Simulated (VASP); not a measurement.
A run of VASP 6.6.1 is set up as follows.

File POSCAR:

```
Si
1.0
    0.0000000000      2.7155000000      2.7155000000
    2.7155000000      0.0000000000      2.7155000000
    2.7155000000      2.7155000000      0.0000000000
Si
2
Direct
    0.0000000000      0.0000000000      0.0000000000
    0.2500000000      0.2500000000      0.2500000000
```

INCAR.step1

```
PREC = Accurate
ENCUT = 500
EDIFF = 1E-8
ISMEAR = 0
SIGMA = 0.01
LREAL = F
LASPH = T
NELM = 100
ALGO = Normal
LWAVE = T
LCHARG = F
GGA = PE
```

The input INCAR.step2:

```
PREC = Accurate
ENCUT = 500
EDIFF = 1E-8
ISMEAR = 0
SIGMA = 0.01
LREAL = F
LASPH = T
NELM = 1
ALGO = Exact
LWAVE = T
LCHARG = F
GGA = PE
NBANDS = 403
LOPTICS = T
ISTART = 1
```

The input INCAR.step3:

```
PREC = Accurate
ENCUT = 500
EDIFF = 1E-8
ISMEAR = 0
SIGMA = 0.01
LREAL = F
LASPH = T
ALGO = EVGW0
LWAVE = F
LCHARG = F
GGA = PE
NELMGW = 1
NBANDS = 403
ENCUTGW = 180.0
NOMEGA = 48
PRECFOCK = Fast
ISTART = 1
NBANDSGW = 12
```

File KPOINTS:

```
Automatic mesh
0
Gamma
  2 2 2
```

Potentials or basis: VASP PAW PBE potentials, release 64 (Si_GW).

Command:

```bash
$ cat potpaw_PBE.64/Si_GW/POTCAR > POTCAR
$ cp INCAR.step1 INCAR
$ mpirun -np 1 vasp_std > vasp.out
$ cp INCAR.step2 INCAR
$ mpirun -np 1 vasp_std > vasp.out
$ cp INCAR.step3 INCAR
$ mpirun -np 1 vasp_std > vasp.out
```

Task: What does it give for the quasiparticle gap?

Result: 1.14 eV.

Task: Predict the least direct quasiparticle gap.

Result: 3.17 eV.

Task: Estimate the least direct gap of the starting levels on the mesh.

Result: 2.44 eV.

Task: What does it give for the band gap of the starting levels on the mesh?

Result: 0.60 eV.

Caveat: the k points lie up to 1.00 Å⁻¹ apart; screening cutoff and mesh are small and nothing is extrapolated, so the quasiparticle values aren't converged.

Cost: the VASP run behind this (2 atoms in its input) took 27 s (wall time) on one MPI rank of AMD EPYC 9R45 (Zen 5). The host was shared, so the time is rough.

A second look at the settings:

The output of the VASP run above holds a warning:

```
Automatic setting of frequency mesh for GW failed. Frequency mesh
properly not suitable for determining QP energies. Consider
increasing number of kpoints.
```

The frequency grid, with NOMEGA = 48 and OMEGAMAX left to VASP, is too coarse for a Kohn–Sham gap of 0.60 eV. The warning speaks of k-points, but it appears when OMEGAMAX/NOMEGA is more than about half the Kohn–Sham gap, and a denser frequency grid ends it on the same k mesh.

The run was repeated with these lines in the INCAR, all else as before:

```
NOMEGA = 112
OMEGAMAX = 30
```

The warning no longer appears. A third run, with NOMEGA = 208, tests whether that is enough.

|  | first run | second run | third run |
| --- | --- | --- | --- |
| quasiparticle gap (eV) | 1.14 | 1.09 | 1.15 |
| least direct quasiparticle gap (eV) | 3.17 | 3.12 | 3.21 |

The gap is not yet settled: the two finer grids differ by 0.06 eV. VASP's default broadening (CSHIFT) shrinks with the grid's spacing, so finer grids also sharpen the poles, and the three values, 1.09 to 1.15 eV, show the uncertainty from this source. The k mesh, the bands and the response cutoff are unchanged, so this says nothing about their convergence.

All runs used VASP 6.6.1, the later ones in a build with local bug fixes that don't change this comparison. The second took 25 s on one core of an Intel Xeon 6975P-C, on a shared host.
